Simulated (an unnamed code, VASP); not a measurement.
# TePtS: VASP beside the unnamed code

Aim: how closely do two programs agree when they are given the same cell, functional and k mesh? The cell is taken from a series of runs on this material, whose earlier steps may have relaxed, scaled, displaced or heated it; both programs get it as it stands.

Calculated with the unnamed code; plane waves, with VASP 6.6.1 beside it; PBE.

### 1. Starting point

The cell holds 3 atoms: 1 Pt, 1 S and 1 Te. Cell: a = 3.811 Å, b = 3.782 Å, c = 30.000 Å, α = 90.0°, β = 90.0°, γ = 120.2°. Vacuum lies along c.

Coordinates:

```xyz
3
Lattice="3.8107 0.0000 0.0000 -1.9053 3.2672 0.0000 0.0000 0.0000 30.0000" Properties=species:S:1:pos:R:3
Pt    0.0000    0.0016   10.0510
S     0.0000    2.1840   11.2468
Te    1.9053    1.0816    8.6022
```

### 2. VASP: zone-centre phonons, PBE, pair 1

Second derivatives magnify differences that forces hide, and they need a tight electronic threshold.

Lines of VASP's logs that name or quote its potential files are left out.

The input, INCAR:

```
SYSTEM = TePtS
PREC = Accurate
ENCUT = 500
EDIFF = 1E-08
NELM = 120
ISMEAR = 0
SIGMA = 0.01
LREAL = .FALSE.
ALGO = Normal
GGA = PE
NBANDS = 17
LASPH = .TRUE.
LORBIT = 11
LWAVE = .FALSE.
LCHARG = .FALSE.
ISIF = 2
LDIPOL = .TRUE.
IDIPOL = 3
DIPOL = 0.5 0.5 0.332
LVHAR = .TRUE.
IBRION = 8
GGA_COMPAT = .FALSE.
EFERMI = MIDGAP
NELMDL = -8
KPAR = 2
```

The input, POSCAR:

```
TePtS
1.0
    3.8106982977      0.0000000000      0.0000000000
   -1.9053491489      3.2671599167      0.0000000000
    0.0000000000      0.0000000000     30.0000000000
Pt S Te
1 1 1
Direct
    0.0002389801      0.0004779602      0.3350337825
    0.3342405350      0.6684810701      0.3748924935
    0.6655204848      0.3310409697      0.2867403906
```

The input, KPOINTS:

```
Automatic mesh
0
Gamma
9 9 1
0 0 0
```

The projector-augmented-wave data sets are Pt, S and Te (PBE family, release 64).

On the command line:

```console
> mpirun -np 2 vasp_std
```

Numbers of over 12 decimals in the logs are rounded to 6 here.

The log of the run:

```text
[banner, memory and clock lines left out]
running    2 mpi-ranks, on    1 nodes
 distrk:  each k-point on    1 cores,    2 groups
 distr:  one band on    1 cores,    1 groups

 POSCAR found type information on POSCAR PtS Te
 POSCAR found :  3 types and       3 ions
 LDA part: xc-table for (Slater+PW92), standard interpolation
 POSCAR, INCAR and KPOINTS ok, starting setup
 FFT: planning ... GRIDC
 FFT: planning ... GRID_SOFT
 FFT: planning ... GRID
 WAVECAR not read
 entering main loop
       N       E                     dE             d eps       ncg     rms          rms(c)
DAV:   1     0.167168435268E+03    0.16717E+03   -0.64948E+03   850   0.864E+02
DAV:   2     0.482512603794E+01   -0.16234E+03   -0.15459E+03  1447   0.154E+02
DAV:   3    -0.148674342756E+02   -0.19693E+02   -0.19485E+02  1063   0.667E+01
DAV:   4    -0.152409958920E+02   -0.37356E+00   -0.37291E+00  1172   0.112E+01
DAV:   5    -0.152507694971E+02   -0.97736E-02   -0.97728E-02  1312   0.175E+00
DAV:   6    -0.152508558286E+02   -0.86332E-04   -0.86331E-04  1208   0.140E-01
DAV:   7    -0.152508576948E+02   -0.18662E-05   -0.18662E-05  1303   0.202E-02
DAV:   8    -0.152508577126E+02   -0.17743E-07   -0.17716E-07  1202   0.188E-03    0.135E+01
DAV:   9    -0.143827645049E+02    0.86809E+00   -0.55185E+00  1172   0.213E+01    0.879E+00
DAV:  10    -0.142737518593E+02    0.10901E+00   -0.22216E+00  1005   0.114E+01    0.353E+00
DAV:  11    -0.141989189200E+02    0.74833E-01   -0.33023E-01  1152   0.414E+00    0.676E-01
DAV:  12    -0.141976424474E+02    0.12765E-02   -0.59413E-02  1082   0.175E+00    0.434E-01
DAV:  13    -0.141968811501E+02    0.76130E-03   -0.70354E-03  1249   0.491E-01    0.232E-01
DAV:  14    -0.141969908950E+02   -0.10974E-03   -0.87738E-04  1170   0.188E-01    0.145E-01
[...]
DAV:  23    -0.141972534658E+02   -0.19581E-05   -0.50409E-08   923   0.597E-04    0.273E-04
DAV:  24    -0.141972548520E+02   -0.13862E-05   -0.35078E-08   860   0.530E-04    0.168E-04
DAV:  25    -0.141972560714E+02   -0.12194E-05   -0.33583E-08   880   0.474E-04    0.109E-04
DAV:  26    -0.141972564347E+02   -0.36335E-06   -0.48578E-09   911   0.182E-04    0.114E-04
DAV:  27    -0.141972566731E+02   -0.23836E-06   -0.15666E-09   869   0.128E-04    0.345E-05
DAV:  28    -0.141972567496E+02   -0.76509E-07   -0.28966E-10   853   0.852E-05    0.417E-05
DAV:  29    -0.141972567965E+02   -0.46923E-07   -0.84934E-11   804   0.555E-05    0.196E-05
DAV:  30    -0.141972568057E+02   -0.91432E-08    0.26418E-10   869   0.230E-05
   1 F= -.14197257E+02 E0= -.14197257E+02  d E =0.000000E+00
 Linear response reoptimize wavefunctions to high precision
DAV:   1    -0.141972568155E+02   -0.97994E-08    0.24163E-10   800   0.194E-05
DAV:   2    -0.141972568156E+02   -0.94587E-10    0.27936E-10   908   0.482E-06
 Linear response DOF=           9
 Linear response progress:
  Degree of freedom:   1/  9
       N       E                     dE             d eps       ncg     rms          rms(c)
RMM:   1    -0.254003536669E+00   -0.25400E+00   -0.25374E-01  2585   0.335E+00
RMM:   2    -0.247912842987E+00    0.60907E-02   -0.73922E-03  2151   0.523E-01    0.214E-01
RMM:   3    -0.247816073436E+00    0.96770E-04   -0.41980E-04  2140   0.130E-01    0.131E-01
RMM:   4    -0.248434274610E+00   -0.61820E-03   -0.71566E-04  2240   0.152E-01    0.227E-02
RMM:   5    -0.248381583282E+00    0.52691E-04   -0.46152E-05  2253   0.424E-02    0.102E-02
RMM:   6    -0.248379367866E+00    0.22154E-05   -0.10061E-05  2328   0.175E-02    0.233E-03
RMM:   7    -0.248368131123E+00    0.11237E-04   -0.15330E-06  2414   0.737E-03    0.147E-03
RMM:   8    -0.248358866962E+00    0.92642E-05   -0.92501E-08  2391   0.207E-03    0.403E-04
RMM:   9    -0.248355546204E+00    0.33208E-05   -0.11302E-07  2489   0.100E-03    0.241E-04
RMM:  10    -0.248356310457E+00   -0.76425E-06   -0.17004E-07  2471   0.475E-04    0.604E-05
RMM:  11    -0.248356786798E+00   -0.47634E-06   -0.11296E-08  2567   0.170E-04    0.247E-05
RMM:  12    -0.248356775921E+00    0.10877E-07   -0.97134E-09  2533   0.716E-05    0.136E-05
RMM:  13    -0.248356888526E+00   -0.11260E-06   -0.60227E-08  2491   0.358E-05    0.269E-06
[...]
RMM:  10    -0.994636952696E-01    0.85356E-07    0.25531E-08  2531   0.883E-05    0.242E-05
RMM:  11    -0.994637070614E-01   -0.11792E-07    0.43625E-08  2584   0.474E-05    0.759E-06
RMM:  12    -0.994637337255E-01   -0.26664E-07   -0.15682E-08  2608   0.275E-05    0.589E-06
RMM:  13    -0.994637445640E-01   -0.10838E-07    0.34910E-08  2551   0.254E-05    0.183E-06
RMM:  14    -0.994637461146E-01   -0.15507E-08    0.42019E-08  2496   0.234E-05    0.782E-07
 first order change of Fermi-energy  -0.53031E-03
 force on displaced ion       2 direction 1 :  -5.881   0.000   0.000
 Linear response progress:
  Degree of freedom:   5/  9
       N       E                     dE             d eps       ncg     rms          rms(c)
RMM:   1    -0.100957738626E+00   -0.10096E+00    0.23387E-02  2056   0.200E+00
RMM:   2    -0.990917299948E-01    0.18660E-02   -0.28675E-03  1397   0.319E-01    0.141E-01
RMM:   3    -0.991610876480E-01   -0.69358E-04   -0.12487E-04  1367   0.705E-02    0.751E-02
RMM:   4    -0.993164417969E-01   -0.15535E-03   -0.42335E-05  1434   0.373E-02    0.120E-02
[...]
RMM:   7    -0.128404642986E+00   -0.11956E-03   -0.62372E-06  1538   0.125E-02    0.530E-03
RMM:   8    -0.128438531471E+00   -0.33888E-04   -0.12754E-06  1544   0.542E-03    0.255E-03
RMM:   9    -0.128468962056E+00   -0.30431E-04   -0.74855E-07  1519   0.304E-03    0.139E-03
RMM:  10    -0.128513114482E+00   -0.44152E-04   -0.15459E-06  1531   0.345E-03    0.782E-04
RMM:  11    -0.128539877226E+00   -0.26763E-04   -0.14498E-06  1580   0.237E-03    0.323E-04
RMM:  12    -0.128545074588E+00   -0.51974E-05    0.14597E-06  1577   0.735E-04    0.222E-04
RMM:  13    -0.128548523530E+00   -0.34489E-05   -0.21506E-07  1627   0.102E-03    0.125E-04
RMM:  14    -0.128548113414E+00    0.41012E-06   -0.22383E-07  1628   0.380E-04    0.647E-05
[...]
RMM:  18    -0.128544780085E+00    0.58720E-06    0.14051E-09  1630   0.803E-05    0.478E-06
RMM:  19    -0.128544624979E+00    0.15511E-06   -0.37082E-08  1577   0.397E-05    0.295E-06
RMM:  20    -0.128544608320E+00    0.16658E-07   -0.64914E-09  1550   0.333E-05    0.131E-06
RMM:  21    -0.128544641685E+00   -0.33364E-07    0.87004E-09  1527   0.280E-05    0.839E-07
RMM:  22    -0.128544687084E+00   -0.45400E-07    0.38614E-08  1540   0.282E-05    0.657E-07
RMM:  23    -0.128544720161E+00   -0.33077E-07    0.36601E-08  1517   0.275E-05    0.609E-07
RMM:  24    -0.128544764630E+00   -0.44469E-07    0.29917E-08  1569   0.275E-05    0.441E-07
RMM:  25    -0.128544774150E+00   -0.95200E-08    0.40547E-08  1517   0.273E-05    0.264E-07
 first order change of Fermi-energy  -0.10010E+01
 force on displaced ion       2 direction 3 :   0.000  -0.034  -8.722
 Linear response progress:
  Degree of freedom:   7/  9
       N       E                     dE             d eps       ncg     rms          rms(c)
RMM:   1    -0.404365279296E-01   -0.40437E-01    0.29091E-02  3465   0.104E+00
RMM:   2    -0.402116938325E-01    0.22483E-03   -0.17963E-03  2353   0.216E-01    0.895E-02
RMM:   3    -0.401659953516E-01    0.45698E-04   -0.85176E-05  2239   0.544E-02    0.570E-02
RMM:   4    -0.401289163070E-01    0.37079E-04   -0.26237E-05  2369   0.328E-02    0.679E-03
RMM:   5    -0.401207290053E-01    0.81873E-05   -0.12281E-06  2485   0.677E-03    0.378E-03
RMM:   6    -0.401132591752E-01    0.74698E-05   -0.41227E-07  2446   0.305E-03    0.983E-04
RMM:   7    -0.401129166011E-01    0.34257E-06    0.11218E-08  2507   0.767E-04    0.570E-04
RMM:   8    -0.401128496456E-01    0.66955E-07    0.23892E-08  2522   0.328E-04    0.271E-04
RMM:   9    -0.401127904636E-01    0.59182E-07    0.41176E-08  2516   0.133E-04    0.987E-05
RMM:  10    -0.401127772596E-01    0.13204E-07    0.18202E-08  2539   0.626E-05    0.328E-05
RMM:  11    -0.401127858405E-01   -0.85809E-08    0.11362E-08  2545   0.332E-05    0.785E-06
 first order change of Fermi-energy  -0.57737E-03
 force on displaced ion       3 direction 1 :  -8.444  -0.001   0.000
 Linear response progress:
  Degree of freedom:   8/  9
       N       E                     dE             d eps       ncg     rms          rms(c)
RMM:   1    -0.402933432903E-01   -0.40293E-01    0.27764E-02  2107   0.104E+00
RMM:   2    -0.400176839490E-01    0.27566E-03   -0.17639E-03  1427   0.214E-01    0.886E-02
RMM:   3    -0.399706209990E-01    0.47063E-04   -0.85944E-05  1375   0.538E-02    0.563E-02
RMM:   4    -0.399310753870E-01    0.39546E-04   -0.26445E-05  1459   0.325E-02    0.690E-03
RMM:   5    -0.399229266646E-01    0.81487E-05   -0.11484E-06  1529   0.717E-03    0.390E-03
RMM:   6    -0.399184546688E-01    0.44720E-05   -0.37764E-07  1514   0.287E-03    0.226E-03
RMM:   7    -0.399150305923E-01    0.34241E-05   -0.49587E-08  1509   0.166E-03    0.734E-04
RMM:   8    -0.399149999086E-01    0.30684E-07    0.10388E-08  1531   0.602E-04    0.323E-04
RMM:   9    -0.399148980269E-01    0.10188E-06    0.91643E-09  1539   0.239E-04    0.117E-04
RMM:  10    -0.399148518249E-01    0.46202E-07    0.48248E-08  1558   0.801E-05    0.581E-05
RMM:  11    -0.399148439557E-01    0.78692E-08    0.33925E-08  1530   0.633E-05    0.768E-06
 first order change of Fermi-energy  -0.65638E-01
 force on displaced ion       3 direction 2 :   0.000  -8.483  -0.034
 Linear response progress:
  Degree of freedom:   9/  9
       N       E                     dE             d eps       ncg     rms          rms(c)
RMM:   1    -0.795047257639E-01   -0.79505E-01    0.28366E-02  2338   0.119E+00
RMM:   2    -0.753107338204E-01    0.41940E-02   -0.29576E-03  1517   0.328E-01    0.237E-01
RMM:   3    -0.736513344768E-01    0.16594E-02   -0.14295E-02  1592   0.438E-01    0.244E-01
RMM:   4    -0.711970103902E-01    0.24543E-02   -0.18057E-03  1498   0.187E-01    0.894E-02
RMM:   5    -0.710997243376E-01    0.97286E-04   -0.37356E-04  1517   0.850E-02    0.324E-02
RMM:   6    -0.711996508606E-01   -0.99927E-04   -0.12060E-05  1549   0.184E-02    0.178E-02
RMM:   7    -0.713018413051E-01   -0.10219E-03   -0.40950E-06  1541   0.999E-03    0.531E-03
RMM:   8    -0.713296777133E-01   -0.27836E-04   -0.91920E-07  1544   0.451E-03    0.341E-03
RMM:   9    -0.713693743053E-01   -0.39697E-04   -0.89185E-07  1538   0.341E-03    0.194E-03
RMM:  10    -0.714214409191E-01   -0.52067E-04   -0.13021E-06  1546   0.365E-03    0.908E-04
RMM:  11    -0.714373846704E-01   -0.15944E-04   -0.82275E-07  1598   0.195E-03    0.351E-04
RMM:  12    -0.714522091356E-01   -0.14824E-04   -0.87313E-07  1574   0.126E-03    0.245E-04
RMM:  13    -0.714539002668E-01   -0.16911E-05   -0.65505E-07  1648   0.924E-04    0.110E-04
RMM:  14    -0.714556277153E-01   -0.17274E-05   -0.95304E-07  1657   0.578E-04    0.691E-05
[...]
RMM:  19    -0.714518789601E-01    0.13184E-06   -0.34169E-09  1597   0.354E-05    0.569E-06
RMM:  20    -0.714518523197E-01    0.26640E-07    0.26024E-08  1557   0.229E-05    0.172E-06
RMM:  21    -0.714519156236E-01   -0.63304E-07   -0.81300E-09  1506   0.169E-05    0.142E-06
RMM:  22    -0.714519764186E-01   -0.60795E-07    0.19907E-09  1521   0.165E-05    0.128E-06
RMM:  23    -0.714520245245E-01   -0.48106E-07    0.67582E-09  1524   0.152E-05    0.589E-07
RMM:  24    -0.714520571987E-01   -0.32674E-07    0.52103E-09  1498   0.148E-05    0.593E-07
RMM:  25    -0.714520734014E-01   -0.16203E-07    0.60912E-09  1490   0.147E-05    0.247E-07
RMM:  26    -0.714520787511E-01   -0.53497E-08    0.32438E-09  1496   0.146E-05    0.947E-08
 first order change of Fermi-energy   0.10324E-01
 force on displaced ion       3 direction 3 :   0.000  -0.038  -9.729
 Linear response finished
```

From OUTCAR (step 2):

```text
ion  position               nearest neighbor table
   1  0.000  0.000  0.335-   2 2.49   2 2.50   2 2.50   3 2.62   3 2.63   3 2.63
   2  0.334  0.668  0.375-   1 2.49   1 2.50   1 2.50
   3  0.666  0.331  0.287-   1 2.62   1 2.63   1 2.63

  LATTYP: Found a base centered orthorhombic cell.
 ALAT       =     3.8106982977
 B/A-ratio  =     1.7147302995
 C/A-ratio  =     7.8725728610

 Subroutine GETGRP returns: Found  2 space group operations
 (whereof  2 operations were pure point group operations)

The static configuration has the point symmetry C_1h.

 Found     25 irreducible k-points:

   k-points           NKPTS =     25   k-points in BZ     NKDIM =     25   number of bands    NBANDS=     17

   dimension x,y,z NGX =    28 NGY =   28 NGZ =  224
   dimension x,y,z NGXF=    56 NGYF=   56 NGZF=  448

   ENCUT  =  500.0 eV  36.75 Ry    6.06 a.u.   6.95  6.90 54.70*2*pi/ulx,y,z

   NELECT =      22.0000    total number of electrons

 k-points in reciprocal lattice and weights: Automatic mesh
   0.00000000  0.00000000  0.00000000       0.012
   0.11111111 -0.00000000  0.00000000       0.049
   0.22222222  0.00000000  0.00000000       0.049
   0.33333333  0.00000000  0.00000000       0.049
   0.44444444  0.00000000  0.00000000       0.049
   0.00000000  0.11111111  0.00000000       0.025
   0.11111111  0.11111111  0.00000000       0.049
   0.22222222  0.11111111  0.00000000       0.049
   0.33333333  0.11111111  0.00000000       0.049
[...]
0.00000000  0.44444444  0.00000000       0.025
   0.11111111  0.44444444  0.00000000       0.025

 dipolmoment           0.000000      0.000000      0.102893 electrons x Angstroem

 average (electrostatic) potential at core
       1 -77.6080       2 -94.6213       3 -97.8420

  Total        0.0019056      0.3744541     -0.0998516     -0.0000000     -0.0007932      0.0000000
  in kB        0.0081742      1.6062494     -0.4283212     -0.0000000     -0.0034026      0.0000000
  external PRESSURE =       0.3953675 kB  Pullay stress =       0.0000000 kB

  energy-cutoff  :      500.00
  volume of cell :      373.50
      direct lattice vectors                 reciprocal lattice vectors
     3.810698298  0.000000000  0.000000000     0.262419095  0.153038117  0.000000000
    -1.905349149  3.267159917  0.000000000     0.000000000  0.306076233  0.000000000
     0.000000000  0.000000000 30.000000000     0.000000000  0.000000000  0.033333333

 POSITION                                       TOTAL-FORCE (eV/Angst)
 -----------------------------------------------------------------------------------
     -0.00000      0.00156     10.05101        -0.000000      0.000135     -0.001454
     -0.00000      2.18403     11.24677         0.000000     -0.000349     -0.029685
      1.90535      1.08156      8.60221        -0.000000      0.000214      0.031138
 -----------------------------------------------------------------------------------
    total drift:                               -0.000000     -0.000071     -0.000290

 Eigenvectors and eigenvalues of the dynamical matrix
 ----------------------------------------------------

   1 f  =    8.650031 THz    54.349751 2PiTHz  288.533992 cm-1    35.773640 meV
             X         Y         Z           dx          dy          dz
     -0.000000  0.001562 10.051013     0.000000   -0.005637   -0.353302
     -0.000000  2.184035 11.246775    -0.000000    0.012499    0.935208
      1.905349  1.081564  8.602212    -0.000000    0.000624   -0.019379

   2 f  =    7.352984 THz    46.200160 2PiTHz  245.269141 cm-1    30.409484 meV
             X         Y         Z           dx          dy          dz
     -0.000000  0.001562 10.051013     0.000000   -0.427528    0.004056
     -0.000000  2.184035 11.246775    -0.000000    0.900599   -0.013091
      1.905349  1.081564  8.602212    -0.000000    0.077131    0.001966

   3 f  =    7.231750 THz    45.438426 2PiTHz  241.225217 cm-1    29.908102 meV
             X         Y         Z           dx          dy          dz
     -0.000000  0.001562 10.051013     0.429684    0.000000   -0.000000
     -0.000000  2.184035 11.246775    -0.899387   -0.000000    0.000000
      1.905349  1.081564  8.602212    -0.080460   -0.000000   -0.000000

   4 f  =    5.310642 THz    33.367750 2PiTHz  177.143959 cm-1    21.963042 meV
             X         Y         Z           dx          dy          dz
     -0.000000  0.001562 10.051013     0.000000   -0.015979   -0.550528
     -0.000000  2.184035 11.246775     0.000000   -0.011858   -0.191107
      1.905349  1.081564  8.602212    -0.000000    0.025701    0.811998

   5 f  =    5.009409 THz    31.475046 2PiTHz  167.095902 cm-1    20.717242 meV
             X         Y         Z           dx          dy          dz
     -0.000000  0.001562 10.051013    -0.000000    0.516596   -0.017718
     -0.000000  2.184035 11.246775    -0.000000    0.313349   -0.006690
      1.905349  1.081564  8.602212     0.000000   -0.796171    0.026355

   6 f  =    4.998651 THz    31.407449 2PiTHz  166.737042 cm-1    20.672749 meV
             X         Y         Z           dx          dy          dz
     -0.000000  0.001562 10.051013    -0.515282   -0.000000    0.000000
     -0.000000  2.184035 11.246775    -0.317395   -0.000000    0.000000
      1.905349  1.081564  8.602212     0.796081    0.000000   -0.000000

   7 f/i=    0.000490 THz     0.003077 2PiTHz    0.016337 cm-1     0.002025 meV
             X         Y         Z           dx          dy          dz
     -0.000000  0.001562 10.051013     0.741523   -0.000000   -0.000000
     -0.000000  2.184035 11.246775     0.300603   -0.000000   -0.000000
      1.905349  1.081564  8.602212     0.599818   -0.000000   -0.000000

   8 f/i=    0.001072 THz     0.006733 2PiTHz    0.035746 cm-1     0.004432 meV
             X         Y         Z           dx          dy          dz
     -0.000000  0.001562 10.051013    -0.000000   -0.741660   -0.001346
     -0.000000  2.184035 11.246775    -0.000000   -0.300726   -0.000581
      1.905349  1.081564  8.602212    -0.000000   -0.599584   -0.001058

   9 f/i=    0.130651 THz     0.820903 2PiTHz    4.358039 cm-1     0.540328 meV
             X         Y         Z           dx          dy          dz
     -0.000000  0.001562 10.051013     0.000000   -0.001189    0.756151
     -0.000000  2.184035 11.246775     0.000000   -0.000817    0.297737
      1.905349  1.081564  8.602212     0.000000   -0.001133    0.582739

 ELASTIC MODULI CONTR FROM IONIC RELAXATION (kBar)
 Direction    XX          YY          ZZ          XY          YZ          ZX
 --------------------------------------------------------------------------------
 XX        -151.7049    -83.5060   -138.2291      0.0000     63.1293     -0.0000
 YY         -83.5060   -156.2201   -139.0745      0.0000    -67.9634      0.0000
 ZZ        -138.2291   -139.0745   -165.1182      0.0000     -0.5123      0.0000
 XY           0.0000      0.0000      0.0000    -37.2193      0.0000     62.4029
 YZ          63.1293    -67.9634     -0.5123      0.0000   -127.7825      0.0000
 ZX          -0.0000      0.0000      0.0000     62.4029      0.0000   -108.6635
 --------------------------------------------------------------------------------

 vacuum level on the upper side and lower side of the slab         2.923         1.427
```

The gap is read on the k-mesh alone, so it is an upper bound where the band edges lie off the mesh. Energies printed during the response cycles are not total energies of the cell.

### A check: the dipole correction in a response run

The input of VASP's phonon run in step 2 combines linear response (IBRION = 8) with the dipole correction (LDIPOL). VASP doesn't warn of that, but in this version the combination can spoil the modes that move atoms along the normal.

The rerun leaves the dipole correction out. Changes to INCAR:

```diff
-LDIPOL = .TRUE.
-IDIPOL = 3
-DIPOL = 0.5 0.5 0.332
-LVHAR = .TRUE.
-KPAR = 2
+KPAR = 8
```

KPAR shares the k points among the ranks. The runs side by side:

| run | LDIPOL |
| --- | --- |
| first run | on |
| rerun | off |
| finite displacements | on |

The modes in cm⁻¹, with imaginary ones negative and each column sorted, so that a row need not be the same vibration throughout:

| no. | first run | rerun | finite displacements |
| --- | --- | --- | --- |
| 1 | -4.4 | 0.0 | 0.0 |
| 2 | 0.0 | 0.0 | 0.0 |
| 3 | 0.0 | 0.0 | 0.0 |
| 4 | 166.7 | 166.8 | 166.7 |
| 5 | 167.1 | 167.1 | 167.1 |
| 6 | 177.1 | 177.9 | 177.7 |
| 7 | 241.2 | 241.2 | 241.2 |
| 8 | 245.3 | 245.3 | 245.3 |
| 9 | 288.5 | 287.0 | 287.1 |

Finite displacements (IBRION = 6) are an independent check, and do work with the dipole correction. Row by row, the rerun and that check differ by at most 0.2 cm⁻¹. The first run was on 2 MPI ranks of AMD EPYC 9R45 (Zen 5), shared host. The new runs used another build of VASP 6.6.1, on 8 MPI ranks of AMD EPYC (Zen 3) in a virtual machine, shared host.

Row by row, the first run and the rerun differ by at most 4.4 cm⁻¹. The other numbers above are still those of the first settings.

(Part 1 of 3 ends here.)

[Lines on the potential files, build, host, timing and source positions are cut from VASP's logs without a mark.]

[Logs are printed without paths, hosts, clocks, repeated set-up lines and the standing remarks that a program may print on its own settings, such as how far it seeks lower states.]

[Hosts, paths, dates, database ids (printed as entryN), source tags and the programs' standing remarks are cut or masked in the printed files.]

[VASP runs that did not converge can be left out without a line of their own.]
